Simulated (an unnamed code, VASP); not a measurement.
**Cross-check of SiTe2 between VASP and the unnamed code**

Aim: how closely do two programs agree when they are given the same cell, functional and k mesh? The cell is taken from a series of runs on this material, whose earlier steps may have relaxed, scaled, displaced or heated it; both programs get it as it stands.

Method: plane waves, with VASP 6.6.1 beside it; PBE, in the unnamed code.

## Step 1: Starting point

The cell holds 3 atoms: 1 Si and 2 Te. Its edges and angles: a = 3.578 Å, b = 3.578 Å, c = 31.000 Å, α = 90.0°, β = 90.0°, γ = 120.0°. Vacuum lies along c.

Structure file:

```cif
data_structure
_symmetry_space_group_name_H-M 'P 1'
_symmetry_Int_Tables_number 1
_cell_length_a 3.5780
_cell_length_b 3.5780
_cell_length_c 31.0000
_cell_angle_alpha 90.000
_cell_angle_beta 90.000
_cell_angle_gamma 120.000
_cell_volume 343.70
loop_
_atom_site_label
_atom_site_type_symbol
_atom_site_fract_x
_atom_site_fract_y
_atom_site_fract_z
_atom_site_occupancy
Si1 Si 0.33333 0.66667 0.32258 1
Te2 Te 0.66667 0.33333 0.38399 1
Te3 Te 0.66667 0.33333 0.26118 1
```

## Step 2: VASP: zone-centre phonons, PBE

Second derivatives magnify differences that forces hide, and they need a tight electronic threshold.

Lines of VASP's logs that name or quote its potential files are left out.

The input, INCAR:

```
SYSTEM = SiTe2
PREC = Accurate
ENCUT = 500
EDIFF = 1E-08
NELM = 120
ISMEAR = 1
SIGMA = 0.2
LREAL = .FALSE.
ALGO = Normal
GGA = PE
NBANDS = 14
LORBIT = 11
LWAVE = .FALSE.
LCHARG = .FALSE.
ISIF = 2
LDIPOL = .TRUE.
IDIPOL = 3
DIPOL = 0.5 0.5 0.323
LVHAR = .TRUE.
IBRION = 8
LASPH = .TRUE.
GGA_COMPAT = .FALSE.
NELMDL = -8
KPAR = 2
```

The input, POSCAR:

```
SiTe2
1.0
    3.5780412400      0.0000000000      0.0000000000
   -1.7890206200      3.0986746096      0.0000000000
    0.0000000000      0.0000000000     31.0000000000
Si Te
1 2
Direct
    0.3333333333      0.6666666667      0.3225806452
    0.6666666667      0.3333333333      0.3839858092
    0.6666666667      0.3333333333      0.2611754812
```

The input, KPOINTS:

```
Automatic mesh
0
Gamma
15 15 1
0 0 0
```

The projector-augmented-wave data sets are Si and Te (PBE family, release 64).

Launch:

```sh
mpirun -np 2 vasp_std
```

Numbers of over 12 decimals in the logs are rounded to 6 here.

What it wrote:

```text
[banner, memory and clock lines left out]
running    2 mpi-ranks, on    1 nodes
 distrk:  each k-point on    1 cores,    2 groups
 distr:  one band on    1 cores,    1 groups

 POSCAR found type information on POSCAR SiTe
 POSCAR found :  2 types and       3 ions
 LDA part: xc-table for (Slater+PW92), standard interpolation
 POSCAR, INCAR and KPOINTS ok, starting setup
 FFT: planning ... GRIDC
 FFT: planning ... GRID_SOFT
 FFT: planning ... GRID
 WAVECAR not read
 entering main loop
       N       E                     dE             d eps       ncg     rms          rms(c)
DAV:   1     0.101744091392E+03    0.10174E+03   -0.43211E+03   756   0.738E+02
DAV:   2    -0.866487333734E+00   -0.10261E+03   -0.93891E+02  1218   0.124E+02
DAV:   3    -0.106262036473E+02   -0.97597E+01   -0.95956E+01  1026   0.468E+01
DAV:   4    -0.109063470674E+02   -0.28014E+00   -0.27882E+00  1020   0.982E+00
DAV:   5    -0.109166552174E+02   -0.10308E-01   -0.10304E-01  1166   0.198E+00
DAV:   6    -0.109168690546E+02   -0.21384E-03   -0.21383E-03  1112   0.213E-01
DAV:   7    -0.109168739777E+02   -0.49230E-05   -0.49229E-05  1202   0.339E-02
DAV:   8    -0.109168741235E+02   -0.14580E-06   -0.14569E-06  1120   0.421E-03    0.859E+00
DAV:   9    -0.108334883798E+02    0.83386E-01   -0.10689E-01   948   0.241E+00    0.475E+00
DAV:  10    -0.108226524725E+02    0.10836E-01   -0.44625E-02  1042   0.120E+00    0.706E-01
DAV:  11    -0.108222894715E+02    0.36300E-03   -0.31998E-03  1052   0.356E-01    0.284E-01
DAV:  12    -0.108218535548E+02    0.43592E-03   -0.61555E-04  1038   0.144E-01    0.102E-01
DAV:  13    -0.108217977724E+02    0.55782E-04   -0.61581E-05  1056   0.507E-02    0.196E-02
DAV:  14    -0.108217914795E+02    0.62930E-05   -0.59251E-05   990   0.342E-02    0.273E-02
[...]
DAV:  21    -0.108221026410E+02   -0.59668E-05   -0.14258E-07   960   0.104E-03    0.392E-04
DAV:  22    -0.108221046270E+02   -0.19861E-05   -0.28907E-08   954   0.537E-04    0.148E-04
DAV:  23    -0.108221065390E+02   -0.19120E-05   -0.33993E-08   884   0.497E-04    0.294E-04
DAV:  24    -0.108221070508E+02   -0.51173E-06   -0.25232E-09   736   0.169E-04    0.163E-04
DAV:  25    -0.108221073748E+02   -0.32406E-06   -0.24437E-09   640   0.161E-04    0.746E-05
DAV:  26    -0.108221074342E+02   -0.59414E-07    0.27552E-10   706   0.617E-05    0.784E-05
DAV:  27    -0.108221074572E+02   -0.22924E-07    0.51501E-10   624   0.302E-05    0.382E-05
DAV:  28    -0.108221074645E+02   -0.73326E-08    0.56004E-10   662   0.185E-05
   1 F= -.10822107E+02 E0= -.10821390E+02  d E =-.215352E-02
 Linear response reoptimize wavefunctions to high precision
DAV:   1    -0.108221074650E+02   -0.53080E-09    0.59033E-10   680   0.787E-06
DAV:   2    -0.108221074650E+02   -0.18190E-11    0.59112E-10   642   0.404E-06
 Linear response DOF=           4
 Linear response progress:
  Degree of freedom:   1/  4
       N       E                     dE             d eps       ncg     rms          rms(c)
RMM:   1    -0.161164548865E-01   -0.16116E-01    0.47634E-03  7289   0.723E-01
RMM:   2    -0.145946725815E-01    0.15218E-02   -0.98001E-04  5026   0.173E-01    0.643E-02
RMM:   3    -0.145913730834E-01    0.32995E-05   -0.44350E-05  5001   0.412E-02    0.366E-02
RMM:   4    -0.146107650313E-01   -0.19392E-04   -0.16708E-05  5152   0.250E-02    0.451E-03
RMM:   5    -0.146028643515E-01    0.79007E-05   -0.92509E-07  5448   0.650E-03    0.172E-03
RMM:   6    -0.145976399839E-01    0.52244E-05   -0.75818E-08  5505   0.158E-03    0.589E-04
RMM:   7    -0.145978730486E-01   -0.23306E-06   -0.37493E-09  5563   0.579E-04    0.131E-04
RMM:   8    -0.145985086828E-01   -0.63563E-06    0.12340E-08  5644   0.189E-04    0.336E-05
RMM:   9    -0.145984005513E-01    0.10813E-06    0.11190E-08  5667   0.653E-05    0.133E-05
RMM:  10    -0.145983621338E-01    0.38417E-07    0.28533E-09  5824   0.192E-05    0.274E-06
RMM:  11    -0.145983665977E-01   -0.44639E-08   -0.89840E-10  5512   0.891E-06    0.610E-07
 first order change of Fermi-energy   0.10171E-04
 force on displaced ion       1 direction 1 :  -2.054   0.000   0.000
 Linear response progress:
  Degree of freedom:   2/  4
       N       E                     dE             d eps       ncg     rms          rms(c)
RMM:   1    -0.367539560655E-01   -0.36754E-01    0.33605E-02  1827   0.957E-01
RMM:   2    -0.348593760091E-01    0.18946E-02   -0.23903E-03  1277   0.264E-01    0.241E-01
RMM:   3    -0.393165151924E-01   -0.44571E-02   -0.75504E-03  1522   0.236E-01    0.349E-01
RMM:   4    -0.299261358661E-01    0.93904E-02   -0.22265E-03  1422   0.143E-01    0.780E-02
RMM:   5    -0.299766224840E-01   -0.50487E-04   -0.34127E-04  1287   0.687E-02    0.266E-02
RMM:   6    -0.299824529532E-01   -0.58305E-05   -0.12326E-05  1306   0.170E-02    0.149E-02
RMM:   7    -0.300246862519E-01   -0.42233E-04   -0.96325E-06  1387   0.114E-02    0.308E-03
RMM:   8    -0.300245237372E-01    0.16251E-06   -0.14826E-07  1332   0.283E-03    0.177E-03
RMM:   9    -0.300401411904E-01   -0.15617E-04   -0.73136E-07  1361   0.299E-03    0.945E-04
RMM:  10    -0.300481527718E-01   -0.80116E-05   -0.36757E-07  1342   0.202E-03    0.523E-04
RMM:  11    -0.300526709837E-01   -0.45182E-05   -0.17302E-07  1382   0.153E-03    0.234E-04
RMM:  12    -0.300553818201E-01   -0.27108E-05    0.33663E-08  1412   0.135E-03    0.171E-04
RMM:  13    -0.300548236644E-01    0.55816E-06    0.64154E-07  1456   0.545E-04    0.117E-04
RMM:  14    -0.300544410171E-01    0.38265E-06    0.46875E-07  1432   0.319E-04    0.383E-05
RMM:  15    -0.300536972902E-01    0.74373E-06    0.16103E-07  1431   0.247E-04    0.444E-05
RMM:  16    -0.300532632658E-01    0.43402E-06    0.97428E-08  1452   0.983E-05    0.232E-05
RMM:  17    -0.300529996426E-01    0.26362E-06    0.35417E-09  1402   0.455E-05    0.407E-06
RMM:  18    -0.300529262445E-01    0.73398E-07   -0.88782E-10  1395   0.180E-05    0.240E-06
RMM:  19    -0.300529202657E-01    0.59788E-08   -0.52483E-09  1284   0.105E-05    0.159E-06
 first order change of Fermi-energy  -0.16761E-01
 force on displaced ion       1 direction 3 :  -0.000   0.000   1.844
 Linear response progress:
  Degree of freedom:   3/  4
       N       E                     dE             d eps       ncg     rms          rms(c)
RMM:   1    -0.377043819915E-01   -0.37704E-01    0.26547E-02  7454   0.967E-01
RMM:   2    -0.372534023703E-01    0.45098E-03   -0.16451E-03  5132   0.253E-01    0.443E-02
RMM:   3    -0.372662483971E-01   -0.12846E-04   -0.98513E-05  5117   0.574E-02    0.335E-02
RMM:   4    -0.372623833457E-01    0.38651E-05   -0.96796E-06  5427   0.183E-02    0.195E-02
RMM:   5    -0.372630498636E-01   -0.66652E-06   -0.32229E-06  5232   0.112E-02    0.205E-03
RMM:   6    -0.372586117334E-01    0.44381E-05   -0.59518E-07  5669   0.282E-03    0.853E-04
RMM:   7    -0.372564450694E-01    0.21667E-05   -0.38009E-07  5561   0.760E-04    0.532E-04
RMM:   8    -0.372554508686E-01    0.99420E-06   -0.98678E-08  5517   0.349E-04    0.207E-04
RMM:   9    -0.372556280892E-01   -0.17722E-06   -0.77832E-08  5794   0.128E-04    0.591E-05
RMM:  10    -0.372557741323E-01   -0.14604E-06   -0.15025E-08  5869   0.458E-05    0.170E-05
RMM:  11    -0.372557978698E-01   -0.23737E-07    0.16989E-08  5725   0.181E-05    0.346E-06
RMM:  12    -0.372558018792E-01   -0.40094E-08   -0.28645E-09  5947   0.532E-06    0.107E-06
 first order change of Fermi-energy   0.11598E-04
 force on displaced ion       2 direction 1 :  -1.162  -0.000   0.000
 Linear response progress:
  Degree of freedom:   4/  4
       N       E                     dE             d eps       ncg     rms          rms(c)
RMM:   1    -0.900876019119E-01   -0.90088E-01    0.25676E-01  2176   0.160E+00
RMM:   2    -0.866405517814E-01    0.34471E-02   -0.42436E-03  1306   0.552E-01    0.328E-01
RMM:   3    -0.978793253720E-01   -0.11239E-01   -0.17080E-02  1526   0.379E-01    0.500E-01
RMM:   4    -0.763405478115E-01    0.21539E-01   -0.48374E-03  1491   0.219E-01    0.656E-02
RMM:   5    -0.762793094951E-01    0.61238E-04   -0.29067E-04  1326   0.667E-02    0.223E-02
RMM:   6    -0.763359936534E-01   -0.56684E-04   -0.97217E-06  1343   0.172E-02    0.162E-02
RMM:   7    -0.764532681228E-01   -0.11727E-03   -0.89939E-06  1366   0.122E-02    0.279E-03
RMM:   8    -0.764805773459E-01   -0.27309E-04   -0.79493E-07  1412   0.347E-03    0.213E-03
RMM:   9    -0.765454231756E-01   -0.64846E-04   -0.18684E-06  1326   0.443E-03    0.926E-04
RMM:  10    -0.765541072051E-01   -0.86840E-05   -0.13976E-08  1369   0.118E-03    0.771E-04
RMM:  11    -0.765810877860E-01   -0.26981E-04   -0.78544E-07  1324   0.274E-03    0.371E-04
RMM:  12    -0.765828756123E-01   -0.17878E-05    0.85145E-07  1428   0.557E-04    0.276E-04
RMM:  13    -0.765864325327E-01   -0.35569E-05    0.10688E-07  1426   0.103E-03    0.153E-04
RMM:  14    -0.765872297646E-01   -0.79723E-06    0.68478E-07  1438   0.409E-04    0.925E-05
[...]
RMM:  19    -0.765832909129E-01    0.10368E-06   -0.11258E-07  1412   0.241E-05    0.773E-06
RMM:  20    -0.765831142304E-01    0.17668E-06   -0.93840E-09  1441   0.201E-05    0.740E-06
RMM:  21    -0.765831023286E-01    0.11902E-07   -0.12250E-08  1317   0.101E-05    0.262E-06
RMM:  22    -0.765831287535E-01   -0.26425E-07   -0.14415E-09  1269   0.523E-06    0.103E-06
RMM:  23    -0.765831747447E-01   -0.45991E-07   -0.12340E-09  1131   0.266E-06    0.802E-07
RMM:  24    -0.765832222348E-01   -0.47490E-07    0.34620E-10  1192   0.276E-06    0.665E-07
RMM:  25    -0.765832403638E-01   -0.18129E-07    0.39684E-10   926   0.144E-06    0.600E-07
RMM:  26    -0.765832447837E-01   -0.44199E-08    0.93368E-10   769   0.108E-06    0.347E-07
 first order change of Fermi-energy   0.68532E+00
 force on displaced ion       2 direction 3 :  -0.000   0.000  -6.550
 Linear response finished
```

Hardware: 2 MPI ranks of AMD EPYC 7R43 (Zen 3), shared host.

From OUTCAR (step 2):

```text
ion  position               nearest neighbor table
   1  0.333  0.667  0.323-   2 2.81   3 2.81   2 2.81   3 2.81   2 2.81   3 2.81
   2  0.667  0.333  0.384-   1 2.81   1 2.81   1 2.81
   3  0.667  0.333  0.261-   1 2.81   1 2.81   1 2.81

  LATTYP: Found a hexagonal cell.
 ALAT       =     3.5780412400
 C/A-ratio  =     8.6639582723

 Subroutine GETGRP returns: Found 12 space group operations
 (whereof  6 operations were pure point group operations)

The static configuration has the point symmetry C_3v.
 The point group associated with its full space group is D_3h.

 Found     27 irreducible k-points:

   k-points           NKPTS =     27   k-points in BZ     NKDIM =     27   number of bands    NBANDS=     14

   dimension x,y,z NGX =    28 NGY =   28 NGZ =  240
   dimension x,y,z NGXF=    56 NGYF=   56 NGZF=  480

   ENCUT  =  500.0 eV  36.75 Ry    6.06 a.u.   6.52  6.52 56.52*2*pi/ulx,y,z

   NELECT =      16.0000    total number of electrons

 k-points in reciprocal lattice and weights: Automatic mesh
   0.00000000  0.00000000  0.00000000       0.004
   0.06666667  0.00000000  0.00000000       0.027
   0.13333333  0.00000000  0.00000000       0.027
   0.20000000  0.00000000  0.00000000       0.027
   0.26666667  0.00000000  0.00000000       0.027
   0.33333333  0.00000000  0.00000000       0.027
   0.40000000  0.00000000  0.00000000       0.027
   0.46666667  0.00000000  0.00000000       0.027
   0.06666667  0.06666667  0.00000000       0.027
[...]
0.33333333  0.26666667  0.00000000       0.053
   0.33333333  0.33333333  0.00000000       0.009

 dipolmoment           0.000000      0.000000      0.000000 electrons x Angstroem

 average (electrostatic) potential at core
       1 -92.0426       2 -96.6463       3 -96.6463

  Total       -0.0087444     -0.0087444      0.0181126      0.0000000      0.0000000      0.0000000
  in kB       -0.0407621     -0.0407621      0.0844323      0.0000000      0.0000000      0.0000000
  external PRESSURE =       0.0009694 kB  Pullay stress =       0.0000000 kB

  energy-cutoff  :      500.00
  volume of cell :      343.70
      direct lattice vectors                 reciprocal lattice vectors
     3.578041240  0.000000000  0.000000000     0.279482525  0.161359311  0.000000000
    -1.789020620  3.098674610  0.000000000     0.000000000  0.322718622  0.000000000
     0.000000000  0.000000000 31.000000000     0.000000000  0.000000000  0.032258065

 POSITION                                       TOTAL-FORCE (eV/Angst)
 -----------------------------------------------------------------------------------
     -0.00000      2.06578     10.00000        -0.000000      0.000000     -0.000000
      1.78902      1.03289     11.90356        -0.000000     -0.000000      0.006139
      1.78902      1.03289      8.09644         0.000000     -0.000000     -0.006139
 -----------------------------------------------------------------------------------
    total drift:                               -0.000000      0.000000      0.000005

 Eigenvectors and eigenvalues of the dynamical matrix
 ----------------------------------------------------

   1 f  =    4.777423 THz    30.017432 2PiTHz  159.357666 cm-1    19.757824 meV
             X         Y         Z           dx          dy          dz
     -0.000000  2.065783 10.000000     0.000000   -0.000000   -0.429530
      1.789021  1.032892 11.903560    -0.000000   -0.000000    0.638555
      1.789021  1.032892  8.096440     0.000000    0.000000    0.638555

   2 f  =    4.454368 THz    27.987617 2PiTHz  148.581709 cm-1    18.421776 meV
             X         Y         Z           dx          dy          dz
     -0.000000  2.065783 10.000000    -0.949101    0.000003    0.000000
      1.789021  1.032892 11.903560     0.222720   -0.000001    0.000000
      1.789021  1.032892  8.096440     0.222720   -0.000001    0.000000

   3 f  =    4.454368 THz    27.987617 2PiTHz  148.581709 cm-1    18.421776 meV
             X         Y         Z           dx          dy          dz
     -0.000000  2.065783 10.000000     0.000003    0.949101   -0.000000
      1.789021  1.032892 11.903560    -0.000001   -0.222720    0.000000
      1.789021  1.032892  8.096440    -0.000001   -0.222720   -0.000000

   4 f  =    3.325729 THz    20.896171 2PiTHz  110.934377 cm-1    13.754104 meV
             X         Y         Z           dx          dy          dz
     -0.000000  2.065783 10.000000     0.000000    0.000000   -0.000000
      1.789021  1.032892 11.903560     0.000000    0.000000   -0.707107
      1.789021  1.032892  8.096440    -0.000000    0.000000    0.707107

   5 f  =    1.576153 THz     9.903261 2PiTHz   52.574803 cm-1     6.518442 meV
             X         Y         Z           dx          dy          dz
     -0.000000  2.065783 10.000000     0.000000   -0.000000    0.000000
      1.789021  1.032892 11.903560    -0.707107   -0.000009    0.000000
      1.789021  1.032892  8.096440     0.707107    0.000009    0.000000

   6 f  =    1.576153 THz     9.903261 2PiTHz   52.574803 cm-1     6.518442 meV
             X         Y         Z           dx          dy          dz
     -0.000000  2.065783 10.000000     0.000000    0.000000   -0.000000
      1.789021  1.032892 11.903560    -0.000009    0.707107   -0.000000
      1.789021  1.032892  8.096440     0.000009   -0.707107    0.000000

   7 f/i=    0.000503 THz     0.003163 2PiTHz    0.016794 cm-1     0.002082 meV
             X         Y         Z           dx          dy          dz
     -0.000000  2.065783 10.000000    -0.162026   -0.270103   -0.000000
      1.789021  1.032892 11.903560    -0.345229   -0.575511   -0.000000
      1.789021  1.032892  8.096440    -0.345229   -0.575511   -0.000000

   8 f/i=    0.000503 THz     0.003163 2PiTHz    0.016794 cm-1     0.002082 meV
             X         Y         Z           dx          dy          dz
     -0.000000  2.065783 10.000000    -0.270103    0.162026   -0.000000
      1.789021  1.032892 11.903560    -0.575511    0.345229   -0.000000
      1.789021  1.032892  8.096440    -0.575511    0.345229   -0.000000

   9 f/i=    4.983514 THz    31.312340 2PiTHz  166.232126 cm-1    20.610148 meV
             X         Y         Z           dx          dy          dz
     -0.000000  2.065783 10.000000     0.000000    0.000000    0.903053
      1.789021  1.032892 11.903560    -0.000000    0.000000    0.303724
      1.789021  1.032892  8.096440    -0.000000    0.000000    0.303724

 ELASTIC MODULI CONTR FROM IONIC RELAXATION (kBar)
 Direction    XX          YY          ZZ          XY          YZ          ZX
 --------------------------------------------------------------------------------
 XX         -49.8931     -5.6454    -73.9415     -0.0000      0.0000     -0.0000
 YY          -5.6454    -49.8931    -73.9415      0.0000     -0.0000      0.0000
 ZZ         -73.9415    -73.9415   -196.8850      0.0000      0.0000      0.0000
 XY          -0.0000      0.0000      0.0000    -22.1238     -0.0000      0.0000
 YZ           0.0000     -0.0000      0.0000     -0.0000     -2.1212     -0.0000
 ZX          -0.0000      0.0000      0.0000      0.0000     -0.0000    -79.1989
 --------------------------------------------------------------------------------

 vacuum level on the upper side and lower side of the slab         2.677         2.677
```

Energies printed during the response cycles are not total energies of the cell.

## Going back: the dipole correction in a response run

The input of VASP's phonon run in step 2 combines linear response (IBRION = 8) with the dipole correction (LDIPOL). VASP doesn't warn of that, but in this version the combination can spoil the modes that move atoms along the normal. The modes show it: a free slab can be moved in any direction at no cost, so three of them must be zero, yet only two lie within 10 cm⁻¹ of zero.

The rerun leaves the dipole correction out. Changes to INCAR:

```diff
-LDIPOL = .TRUE.
-IDIPOL = 3
-DIPOL = 0.5 0.5 0.323
-LVHAR = .TRUE.
-KPAR = 2
+KPAR = 8
```

KPAR shares the k points among the ranks. Before and after:

| run | LDIPOL |
| --- | --- |
| first run | on |
| rerun | off |
| finite displacements | on |

The modes in cm⁻¹, with imaginary ones negative and each column sorted, so that a row need not be the same vibration throughout:

| no. | first run | rerun | finite displacements |
| --- | --- | --- | --- |
| 1 | -166.2 | 0.0 | 0.0 |
| 2 | 0.0 | 0.0 | 0.0 |
| 3 | 0.0 | 0.0 | 0.0 |
| 4 | 52.6 | 52.6 | 52.2 |
| 5 | 52.6 | 52.6 | 52.2 |
| 6 | 110.9 | 111.0 | 111.1 |
| 7 | 148.6 | 148.6 | 148.7 |
| 8 | 148.6 | 148.6 | 148.7 |
| 9 | 159.4 | 156.3 | 156.1 |

Finite displacements (IBRION = 6) are an independent check, and do work with the dipole correction. Row by row, the rerun and that check differ by at most 0.5 cm⁻¹. Differences are taken before rounding. The first run was on 2 MPI ranks of AMD EPYC 7R43 (Zen 3), shared host. The new runs used another build of VASP 6.6.1, on 8 MPI ranks of AMD EPYC (Zen 3) in a virtual machine, shared host.

Row by row, the first run and the rerun differ most at no. 1 (-166.2 against 0.0 cm⁻¹). The new values replace the first ones. The other numbers above are still those of the first settings.

(Part 1 of 2 ends here.)

[Lines on the potential files, build, host, timing and source positions are cut from VASP's logs without a mark.]

[Logs are printed without paths, hosts, clocks, repeated set-up lines and the standing remarks that a program may print on its own settings, such as how far it seeks lower states.]

[Hosts, paths, dates, database ids (printed as entryN), source tags and the programs' standing remarks are cut or masked in the printed files.]

[VASP runs that did not converge can be left out without a line of their own.]
